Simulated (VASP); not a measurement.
# SiGe (R-3m) in VASP: G0W0 quasiparticle levels with PBE

Aim: the G0W0 quasiparticle levels of SiGe with PBE.

Everything below comes from runs of VASP 6.6.1. Logs are shortened: lines on timing, memory, paths and dates and some standing lists are left out, and cuts for length are marked.

## Step 1: The cell of the first run

The structure is trigonal, space group R-3m (No. 166). The conventional cell has a = 3.924 Å, b = 3.924 Å, c = 19.201 Å, α = 90.00°, β = 90.00°, γ = 120.00°. Si (site symmetry 3m) has 1 Si at 2.35 Å and 3 Ge at 2.40 Å within 3.1 Å. Ge (site symmetry 3m) has 3 Si at 2.40 Å and 1 Ge at 2.46 Å within 3.2 Å.

## Step 2: G0W0 quasiparticle levels, PBE

The input, POSCAR:

```
SiGe
1.0
    1.9620004421      1.1327614834      6.4003371868
   -1.9620004421      1.1327614834      6.4003371868
    0.0000000000     -2.2655229668      6.4003371868
Si Ge
2 2
Direct
    0.4388308897      0.4388308897      0.4388308897
    0.5611691103      0.5611691103      0.5611691103
    0.9359736166      0.9359736166      0.9359736166
    0.0640263834      0.0640263834      0.0640263834
```

The input, INCAR.step1:

```
PREC = Accurate
ENCUT = 500
EDIFF = 1E-8
ISMEAR = 0
SIGMA = 0.01
LREAL = F
LASPH = T
NELM = 100
ALGO = Normal
LWAVE = T
LCHARG = F
GGA = PE
```

The input, INCAR.step2:

```
PREC = Accurate
ENCUT = 500
EDIFF = 1E-8
ISMEAR = 0
SIGMA = 0.01
LREAL = F
LASPH = T
NELM = 1
ALGO = Exact
LWAVE = T
LCHARG = F
GGA = PE
NBANDS = 486
LOPTICS = T
ISTART = 1
```

The input, INCAR.step3:

```
PREC = Accurate
ENCUT = 500
EDIFF = 1E-8
ISMEAR = 0
SIGMA = 0.01
LREAL = F
LASPH = T
ALGO = EVGW0
LWAVE = F
LCHARG = F
GGA = PE
NELMGW = 1
NBANDS = 486
ENCUTGW = 180.0
NOMEGA = 48
PRECFOCK = Fast
ISTART = 1
NBANDSGW = 26
```

The input, KPOINTS:

```
regular mesh
0
Gamma
  4 4 4
```

Potentials or basis: VASP PAW PBE potentials, release 64 (Si_GW, Ge_d_GW).

On the command line:

```
$ cat potpaw_PBE.64/Si_GW/POTCAR potpaw_PBE.64/Ge_d_GW/POTCAR > POTCAR
$ cp INCAR.step1 INCAR
$ mpirun -np 1 vasp_std > vasp.out
$ cp INCAR.step2 INCAR
$ mpirun -np 1 vasp_std > vasp.out
$ cp INCAR.step3 INCAR
$ mpirun -np 1 vasp_std > vasp.out
```

OUTCAR:

```text
PREC = Accurate
   ENCUT = 500
   EDIFF = 1E-8
   ISMEAR = 0
   LREAL = F
   LASPH = T
   GGA = PE
   NELMGW = 1
   ENCUTGW = 180.0
   PRECFOCK = Fast
   ISTART = 1

 ion  position               nearest neighbor table
   1  0.439  0.439  0.439-   2 2.35   4 2.40   4 2.40   4 2.40
   2  0.561  0.561  0.561-   1 2.35   3 2.40   3 2.40   3 2.40
   3  0.936  0.936  0.936-   2 2.40   2 2.40   2 2.40   4 2.46
   4  0.064  0.064  0.064-   1 2.40   1 2.40   1 2.40   3 2.46

  LATTYP: Found a trigonal (rhomboedric) cell.
 ALAT       =     6.7894705550
 COS(alpha) =     0.8329846534

  Lattice vectors:

 A1 = (   1.9620004421,   1.1327614834,   6.4003371868)
 A2 = (  -1.9620004421,   1.1327614834,   6.4003371868)
 A3 = (   0.0000000000,  -2.2655229668,   6.4003371868)

Analysis of symmetry for initial positions (statically):
=====================================================================
 Subroutine PRICEL returns:
 Original cell was already a primitive cell.

 Routine SETGRP: Setting up the symmetry group for a
 trigonal (rhombohedral) supercell.

 Subroutine GETGRP returns: Found 12 space group operations
 (whereof 12 operations were pure point group operations)
 out of a pool of 12 trial point group operations.

The static configuration has the point symmetry D_3d.

Analysis of symmetry for dynamics (positions and initial velocities):
=====================================================================
 Subroutine PRICEL returns:
 Original cell was already a primitive cell.

 Routine SETGRP: Setting up the symmetry group for a
 trigonal (rhombohedral) supercell.

 Subroutine GETGRP returns: Found 12 space group operations
 (whereof 12 operations were pure point group operations)
 out of a pool of 12 trial point group operations.

The dynamic configuration has the point symmetry D_3d.

 Subroutine INISYM returns: Found 12 space group operations
 (whereof 12 operations are pure point group operations),
 and found     1 'primitive' translations

----------------------------------------------------------------------------------------

                                     Primitive cell

  volume of cell :      85.3477

  direct lattice vectors                    reciprocal lattice vectors
     1.962000442  1.132761483  6.400337187     0.254841941  0.147133063  0.052080589
    -1.962000442  1.132761483  6.400337187    -0.254841941  0.147133063  0.052080589
     0.000000000 -2.265522967  6.400337187     0.000000000 -0.294266126  0.052080589

  length of vectors
     6.789470555  6.789470555  6.789470555     0.298839323  0.298839323  0.298839322

  position of ions in fractional coordinates (direct lattice)
     0.438830890  0.438830890  0.438830890
     0.561169110  0.561169110  0.561169110
     0.935973617  0.935973617  0.935973617
     0.064026383  0.064026383  0.064026383

  ion indices of the primitive-cell ions
   primitive index   ion index
                 1           1
                 2           2
                 3           3
                 4           4

----------------------------------------------------------------------------------------

 KPOINTS: regular mesh

Automatic generation of k-mesh.
 Grid dimensions read from file:
 generate k-points for:    4    4    4

 Generating k-lattice:

  Cartesian coordinates                     Fractional coordinates (reciprocal lattice)
     0.063710485  0.036783266  0.013020147     0.250000000 -0.000000000  0.000000000
    -0.063710485  0.036783266  0.013020147    -0.000000000  0.250000000  0.000000000
     0.000000000 -0.073566531  0.013020147     0.000000000  0.000000000  0.250000000

  Length of vectors
     0.074709831  0.074709831  0.074709831

  Shift w.r.t. Gamma in fractional coordinates (k-lattice)
     0.000000000  0.000000000  0.000000000

 Subroutine IBZKPT returns following result:
 ===========================================

 Found     13 irreducible k-points:

 Following reciprocal coordinates:
            Coordinates               Weight
  0.000000  0.000000  0.000000      1.000000
  0.250000  0.000000 -0.000000      6.000000
  0.500000  0.000000 -0.000000      3.000000
  0.250000  0.250000 -0.000000      6.000000
  0.500000  0.250000 -0.000000     12.000000
 -0.250000  0.250000  0.000000      6.000000
  0.500000  0.500000 -0.000000      3.000000
  0.250000  0.250000  0.250000      2.000000
  0.500000  0.250000  0.250000      6.000000
 -0.250000  0.250000  0.250000      6.000000
  0.500000  0.500000  0.250000      6.000000
 -0.250000  0.500000  0.250000      6.000000
  0.500000  0.500000  0.500000      1.000000
   k-points           NKPTS =     13   k-points in BZ     NKDIM =     64   number of bands    NBANDS=    486
   number of dos      NEDOS =    301   number of ions     NIONS =      4
   total plane-waves  NPLWV = 125000
   dimension x,y,z NGX =    50 NGY =   50 NGZ =   50
   dimension x,y,z NGXF=   100 NGYF=  100 NGZF=  100
   ions per type =               2   2
   NGX,Y,Z   is equivalent  to a cutoff of  12.24, 12.24, 12.24 a.u.
   NGXF,Y,Z  is equivalent  to a cutoff of  24.49, 24.49, 24.49 a.u.
 SYSTEM =  unknown system
   PREC   = accura    normal or accurate (medium, high low for compatibility)
   ISTART =      1    job   : 0-new  1-cont  2-samecut
   ICHARG =      0    charge: 1-file 2-atom 10-const
   ISPIN  =      1    spin polarized calculation?
   LNONCOLLINEAR =      F non collinear calculations
   LSORBIT =      F    spin-orbit coupling
   LASPH  =      T    aspherical Exc in radial PAW
   ENCUT  =  500.0 eV  36.75 Ry    6.06 a.u.  12.38 12.38 12.38*2*pi/ulx,y,z
   NELM   =     60;   NELMIN=  2; NELMDL=  0     # of ELM steps
   EDIFF  = 0.1E-07   stopping-criterion for ELM
   LREAL  =      F    real-space projection
   EDIFFG = 0.1E-06   stopping-criterion for IOM
   NSW    =      0    number of steps for IOM
   IBRION =     -1    ionic relax: 0-MD 1-quasi-New 2-CG
   NFREE  =      0    steps in history (QN), initial steepest desc. (CG)
   ISIF   =      0    stress and relaxation
   ISYM   =      3    0-nonsym 1-usesym 2-fastsym
   POTIM  = 0.5000    time-step for ionic-motion
   TEBEG  =    0.0;   TEEND  =   0.0 temperature during run
   PSTRESS=    0.0 pullay stress
   NELECT =      36.0000    total number of electrons
   NUPDOWN=      -1.0000    fix difference up-down
   EMIN   =  10.00;   EMAX   =-10.00  energy-range for DOS
   EFERMI =   0.00;   METHOD = LEGACY
   ISMEAR =     0;   SIGMA  =   0.01  broadening in eV -4-tet -1-fermi 0-gaus
   EFERMI_NEDOS =   21; number of points for ismear=-14 and -15
   IALGO  =     38    algorithm
   IMIX   =      4    mixing-type and parameters
     AMIX     =   0.40;   BMIX     =  1.00
     AMIX_MAG =   1.60;   BMIX_MAG =  1.00
  volume/ion in A,a.u.               =      21.34       143.99
  Fermi-wavevector in a.u.,A,eV,Ry     =   1.227755  2.320121 20.509187  1.507383
  Thomas-Fermi vector in A             =   2.362707
   LORBIT       =      0    0 simple, 1 ext, 2 COOP (PROOUT), +10 PAW based schemes
   GGA     = PE    functional components
   LHFCALC =     T    Hartree Fock is set to
   PRECFOCK=fast      Normal, Fast or Accurate (Low or Medium for compatibility)
   ENCUT4O =  -1.0   cutoff for four orbital integrals eV
   NKREDX  =     1    reduce k-point grid by
   NKREDY  =     1    reduce k-point grid by
   NKREDZ  =     1    reduce k-point grid by
   AEXX    =    1.0000 exact exchange contribution
   HFSCREEN=    0.0000 screening length (either q_TF or 0.3 A-1)
   HFSCREENC=   0.0000 screening length for correlation (either q_TF or 0.3 A-1)
   ENCUTFOCK=  -1.0 apply spherical cutoff to Coloumb kernel
   IVDW    =     0    specifies the selected vdW correction
   LEPSILON=     F    determine dielectric tensor
   LRPA    =     F    only Hartree local field effects (RPA)
   LRPAFORCE           =     F    calculate RPA forces
   ENCUTGW             = 180.0    cutoff for response function in eV
   ENCUTGWSOFT         = 144.0    soft cutoff for Coulomb kernel in GW response function in eV
   ENCUTLF             =  -1.0    cutoff for local field effects
   NELMGW              =     1    number of iterations in solving QP/BSE equation
   NELMHF              =     1    number of iterations in the inner HF iteration
   NKREDLFX            =     1    NKREDLFY  =   1   NKREDLFZ  =   1
 non-spin polarized calculation
 Gauss-broadening in eV      SIGMA  =   0.01
  energy-cutoff  :      500.00
  volume of cell :       85.35
 maximum number of plane-waves:      2178
 NGX is ok and might be reduce to    50
  NGX = 28; NGY = 28; NGZ = 28
   NGX = 25   NGY = 25   NGZ = 25
 maximum number of plane-waves:       501

 QP shifts <psi_nk| G(iteration)W_0 |psi_nk>: iteration 1
 for sc-GW calculations column KS-energies equals QP-energies in previous step
 and V_xc(KS)=  KS-energies - (<T + V_ion + V_H > + <T+V_H+V_ion>^1  + <V_x>^1)

 k-point   1 :       0.0000    0.0000    0.0000
  band No.  KS-energies  QP-energies   sigma(KS)   V_xc(KS)     V^pw_x(r,r')   Z            occupation Imag(sigma)

      1     -20.4179     -23.2765     -27.3119     -23.0081     -37.9781       0.6642       2.0000       0.3181
      2     -20.3259     -23.2274     -27.3960     -23.0672     -38.0369       0.6703       2.0000       0.3161
      3     -20.3259     -23.2274     -27.3960     -23.0672     -38.0369       0.6703       2.0000       0.3161
      4     -20.2827     -23.1888     -27.4374     -23.0923     -38.0772       0.6688       2.0000       0.3156
      5     -20.2827     -23.1888     -27.4374     -23.0923     -38.0772       0.6688       2.0000       0.3156
      6     -20.2671     -23.1761     -27.4485     -23.1062     -38.0869       0.6699       2.0000       0.3023
[... 18 lines left out ...]
     25       7.6592       7.6799      -9.8697      -9.8972      -5.2289       0.7554       0.0000      -0.1999
     26      11.2856      11.0707      -7.9830      -7.7061      -2.6847       0.7764       0.0000      -0.3444

 k-point   2 :       0.2500    0.0000   -0.0000
  band No.  KS-energies  QP-energies   sigma(KS)   V_xc(KS)     V^pw_x(r,r')   Z            occupation Imag(sigma)

      1     -20.4158     -23.2802     -27.3184     -23.0127     -37.9832       0.6653       2.0000       0.3175
      2     -20.3286     -23.2153     -27.3847     -23.0613     -38.0293       0.6677       2.0000       0.3168
      3     -20.3260     -23.2286     -27.3951     -23.0664     -38.0359       0.6705       2.0000       0.3151
      4     -20.2839     -23.1850     -27.4315     -23.0905     -38.0740       0.6683       2.0000       0.3177
      5     -20.2787     -23.1916     -27.4513     -23.1024     -38.0885       0.6698       2.0000       0.3147
      6     -20.2677     -23.1666     -27.4437     -23.1043     -38.0841       0.6680       2.0000       0.3027
[... 18 lines left out ...]
     25       9.6955       9.7419     -10.2860     -10.3487      -4.9699       0.7409       0.0000      -0.2845
     26      10.9389      10.9839     -10.1695     -10.2303      -4.5191       0.7406       0.0000      -0.3536

 k-point   3 :       0.5000    0.0000   -0.0000
  band No.  KS-energies  QP-energies   sigma(KS)   V_xc(KS)     V^pw_x(r,r')   Z            occupation Imag(sigma)

      1     -20.4135     -23.2897     -27.3245     -23.0166     -37.9875       0.6677       2.0000       0.3162
      2     -20.3312     -23.2026     -27.3726     -23.0552     -38.0215       0.6651       2.0000       0.3179
      3     -20.3264     -23.2252     -27.3935     -23.0658     -38.0346       0.6698       2.0000       0.3141
      4     -20.2848     -23.1807     -27.4259     -23.0883     -38.0705       0.6676       2.0000       0.3200
      5     -20.2743     -23.1955     -27.4651     -23.1114     -38.0986       0.6710       2.0000       0.3133
      6     -20.2687     -23.1613     -27.4380     -23.1026     -38.0810       0.6672       2.0000       0.3031
[... 264 lines left out ...]
      1     -20.4134     -23.3012     -27.3249     -23.0173     -37.9879       0.6704       2.0000       0.3168
      2     -20.3289     -23.2128     -27.3843     -23.0611     -38.0282       0.6671       2.0000       0.3165
      3     -20.3289     -23.2128     -27.3843     -23.0611     -38.0282       0.6671       2.0000       0.3165
      4     -20.2827     -23.1815     -27.4307     -23.0927     -38.0754       0.6682       2.0000       0.3184
      5     -20.2773     -23.1956     -27.4532     -23.1047     -38.0900       0.6711       2.0000       0.3154
      6     -20.2655     -23.1720     -27.4497     -23.1089     -38.0891       0.6696       2.0000       0.3020
[... 18 lines left out ...]
     25      10.0755      10.1198     -10.2989     -10.3586      -4.8754       0.7407       0.0000      -0.3072
     26      10.3368      10.3802     -10.5449     -10.6031      -5.1780       0.7453       0.0000      -0.3182

 k-point  13 :       0.5000    0.5000    0.5000
  band No.  KS-energies  QP-energies   sigma(KS)   V_xc(KS)     V^pw_x(r,r')   Z            occupation Imag(sigma)

      1     -20.4176     -23.2812     -27.3114     -23.0089     -37.9779       0.6656       2.0000       0.3186
      2     -20.3260     -23.2246     -27.3937     -23.0668     -38.0353       0.6699       2.0000       0.3144
      3     -20.3260     -23.2246     -27.3937     -23.0668     -38.0353       0.6699       2.0000       0.3144
      4     -20.2833     -23.1852     -27.4355     -23.0928     -38.0755       0.6682       2.0000       0.3177
      5     -20.2833     -23.1852     -27.4355     -23.0928     -38.0755       0.6682       2.0000       0.3177
      6     -20.2670     -23.1749     -27.4472     -23.1062     -38.0854       0.6699       2.0000       0.3014
[... 18 lines left out ...]
     25       9.7946       9.9519     -11.0199     -11.2309      -5.7466       0.7459       0.0000      -0.2897
     26      10.7534      10.7751     -10.6027     -10.6320      -4.9506       0.7410       0.0000      -0.3439
```

Run time: 1.9 h. Hardware: 1 thread of AMD EPYC 9R45 (Zen 5), shared host; peak memory 1.8 GiB.

What came out:

```
Quasiparticle gap                                   : 1.02 eV
Least direct quasiparticle gap                      : 1.59 eV
Band gap of the starting levels on the mesh         : 0.41 eV
Least direct gap of the starting levels on the mesh : 0.92 eV
```

Caveat: the k points lie up to 0.47 Å⁻¹ apart; screening cutoff and mesh are small and nothing is extrapolated, so the quasiparticle values aren't converged.

Checking the settings:

The output of the VASP run above holds a warning:

```
Automatic setting of frequency mesh for GW failed. Frequency mesh
properly not suitable for determining QP energies. Consider
increasing number of kpoints.
```

The frequency grid, with NOMEGA = 48 and OMEGAMAX left to VASP, is too coarse for a Kohn–Sham gap of 0.41 eV. The warning speaks of k-points, but it appears when OMEGAMAX/NOMEGA is more than about half the Kohn–Sham gap, and a denser frequency grid ends it on the same k mesh.

The run was repeated with these lines in the INCAR, and nothing else changed:

```
NOMEGA = 160
OMEGAMAX = 30
```

The warning no longer appears. A third run, with NOMEGA = 256, tests whether that is enough.

|  | first run | second run | third run |
| --- | --- | --- | --- |
| quasiparticle gap (eV) | 1.02 | 1.00 | 0.99 |
| least direct quasiparticle gap (eV) | 1.59 | 1.56 | 1.56 |

Here the coarse grid did little harm: the three values of the gap lie within 0.03 eV, and those of the direct gap within 0.03 eV. That could only be known by checking. The k mesh, the bands and the response cutoff are unchanged, so this says nothing about their convergence.

All runs used VASP 6.6.1, the later ones in a build with local bug fixes that don't change this comparison. The second took 95 min on one core of an Intel Xeon 6975P-C, on a shared host.
